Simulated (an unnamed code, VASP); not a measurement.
**Two plane-wave programs on Fe3Co2**

```
Fe Co
1.0
     2.50146    0.00000    0.00000
    -1.25073    2.16633    0.00000
     0.00000    0.00000   20.26794
Fe Co
6 4
Cartesian
  0.0000 1.4442 0.0000
  0.0000 1.4442 4.0536
  0.0000 1.4442 8.1072
  0.0000 1.4442 12.1608
  0.0000 1.4442 16.2143
  1.2507 0.7221 10.1340
  1.2507 0.7221 2.0268
  1.2507 0.7221 6.0804
  1.2507 0.7221 14.1876
  1.2507 0.7221 18.2411
```

Alike in both runs: task single point; functional PBE; k mesh 6 × 6 × 1; occupations gaussian, width 0.1 eV; collinear spin.

|  | VASP | unnamed code |
| --- | --- | --- |
| version | VASP 6.6.1 | unnamed code |
| potentials or method | VASP PAW PBE potentials, release 64 (Fe, Co), cutoff 520 eV | scalar-relativistic, plane waves, PAW |
| valence electrons in the cell | 84 | 164 |

The unnamed code gave:

```
gap on the k mesh at the Fermi level (eV)                     : none
pressure (GPa)                                                : 11.1
traceless stress, the component that is largest in VASP (GPa) : 5.62
rms of the force components (eV/Å)                            : 0.153
net moment per atom (μB)                                      : 2.18
size of the moment on the site where the two differ most (μB) : 1.73
```

**Question.** What did VASP give for the same quantities?

**Answer.** gap on the k mesh at the Fermi level (eV): none; pressure (GPa): 10.8; traceless stress, the component that is largest in VASP (GPa): 4.43; rms of the force components (eV/Å): 0.155; net moment per atom (μB): 2.18; size of the moment on the site where the two differ most (μB): 1.65.

Site moments also hang on the region over which each program counts them. Atom by atom the forces differ by 0.008 eV/Å (rms over components). A gap of «none» marks a metal or a gap that the smearing closes. VASP's potentials hold 84 valence electrons a cell and the unnamed code's 164, so a difference there can come from the potentials and not from the codes.

The k mesh is coarse, so the values compare programs but aren't converged. Noted on VASP's run: too few bands were computed for a metal, which may touch its energy and stress.

Cost of the runs:

- unnamed code: 15 s of wall time on 4 threads of an Intel Xeon at 2.7 GHz, started by `dft run input.yaml --threads 4 --pin off --max-ram 8192MiB --backend cpu --events-out ev --progress --plain --runs-dir out`.

Each time is that of a single run on a host shared with other jobs, which can slow it. A time includes anything else that the run computed. The unnamed code was a development build.

A closer look at the VASP input:

The output of the VASP run above holds a warning:

```
Your highest band is occupied at some k-points! Unless you are
performing a calculation for an insulator or semiconductor, without
unoccupied bands, you have included TOO FEW BANDS!! Please increase
the parameter NBANDS in file INCAR to ensure that the highest band
is unoccupied at all k-points. It is always recommended to include
a few unoccupied bands to accelerate the convergence of
molecular-dynamics runs (even for insulators or semiconductors),
since the presence of unoccupied bands improves wavefunction
prediction and helps to suppress 'band-crossings'.
```

With 57 bands the highest one wasn't always empty. A run without an empty band can't tell whether further states should be occupied, and if they should, its results are off.

So the calculation was run again with this line in the INCAR, and nothing else changed:

```
NBANDS = 80
```

The warning no longer appears.

|  | first run | second run |
| --- | --- | --- |
| energy per atom, σ → 0 (eV) | -7.6179 | -7.6208 |
| pressure (GPa) | 10.75 | 11.06 |
| size of the cell's net moment (μB) | 21.77 | 21.95 |
| largest force on an atom (eV/Å) | 0.596 | 0.599 |

With the change the net moment rises by 0.18 μB and the pressure rises by 0.31 GPa. As far as this setting goes, the second run's values are the better ones. The other settings and the input cell are as before, and weren't tested.

Both runs used VASP 6.6.1, the later one in a build with local bug fixes that don't change this comparison.
